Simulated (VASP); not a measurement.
Crystal: Re.

```xyz
4
Lattice="2.7664 0.0000 0.0000 -1.3832 2.3958 0.0000 0.0000 0.0000 8.9388" Properties=species:S:1:pos:R:3 pbc="T T T"
Re    1.3832    0.7986    6.7041
Re    0.0000    0.0000    4.4694
Re    0.0000    1.5972    2.2347
Re    0.0000    0.0000    0.0000
```

| Quantity | Value |
| --- | --- |
| Program | VASP 6.6.1 |
| Task | relaxation of cell and atoms |
| Functional | BLYP |
| Dispersion | D4 |
| Potentials or basis | VASP PAW PBE potentials, release 64 (Re) |
| Cutoff | 600 eV |
| k mesh | 11 × 11 × 3 |
| Occupations | fermi-dirac, width 0.05 eV |
| Spin | no spin polarisation |

At the start: pressure 5.2 GPa; volume 14.81 Å³/atom.

Q: Where does the relaxation end?

A: Over 10 steps the energy falls by 3.3 meV/atom and the volume is 15.01 Å³/atom (+1.4 %); space group P6_3/mmc (No. 194, to 0.05 Å).

The path:
```tsv
step	energy change (eV)	largest force (eV/Å)	pressure (GPa)	volume (Å³)
1	0.0000	0.0000	5.19	59.24
2	0.1821	0.0000	-17.55	63.45
3	-0.0132	0.0000	-0.11	60.09
4	-0.0132	0.0000	-0.08	60.07
5	-0.0131	0.0000	0.24	60.03
6	-0.0131	0.0000	0.12	60.05
7	-0.0132	0.0000	0.08	60.05
8	-0.0132	0.0000	0.08	60.05
9	-0.0132	0.0000	0.08	60.05
10	-0.0132	0.0000	0.08	60.05
```

Final structure:
```xyz
4
Lattice="2.7797 0.0000 0.0000 -1.3899 2.4073 0.0000 0.0000 0.0000 8.9744" Properties=species:S:1:pos:R:3 pbc="T T T"
Re    1.3899    0.8024    6.7308
Re    0.0000    0.0000    4.4872
Re    0.0000    1.6049    2.2436
Re    0.0000    0.0000    0.0000
```

Caveat: the PAW data sets were made with another functional, which shifts forces and pressure a little.

Cost: the BLYP+D4 cell relaxation behind this (4 atoms in its input) needed 3.8 min (wall time) on one MPI rank of Intel Xeon 6975P-C (Granite Rapids). Command: `mpirun -np 1 vasp_std > vasp.out`. The host was shared with other jobs.

Refining the calculation:

The output of the VASP run above holds a warning:

```
Your highest band is occupied at some k-points! Unless you are
performing a calculation for an insulator or semiconductor, without
unoccupied bands, you have included TOO FEW BANDS!! Please increase
the parameter NBANDS in file INCAR to ensure that the highest band
is unoccupied at all k-points. It is always recommended to include
a few unoccupied bands to accelerate the convergence of
molecular-dynamics runs (even for insulators or semiconductors),
since the presence of unoccupied bands improves wavefunction
prediction and helps to suppress 'band-crossings'.
```

With 18 bands the highest one wasn't always empty. A run without an empty band can't tell whether further states should be occupied, and if they should, its results are off.

The run was repeated with this line in the INCAR, all else as before:

```
NBANDS = 26
```

The warning no longer appears.

|  | first run | second run |
| --- | --- | --- |
| relaxed volume per atom (Å³) | 15.01 | 15.02 |
| relaxed length of the first cell vector (Å) | 2.780 | 2.780 |
| relaxed length of the third cell vector (Å) | 8.974 | 8.974 |

Here the values hardly move, which could only be known by checking.

Both runs used VASP 6.6.1, the later one in a build with local bug fixes. The second took 265 s on one core of an Intel Xeon 6975P-C, on a shared host.
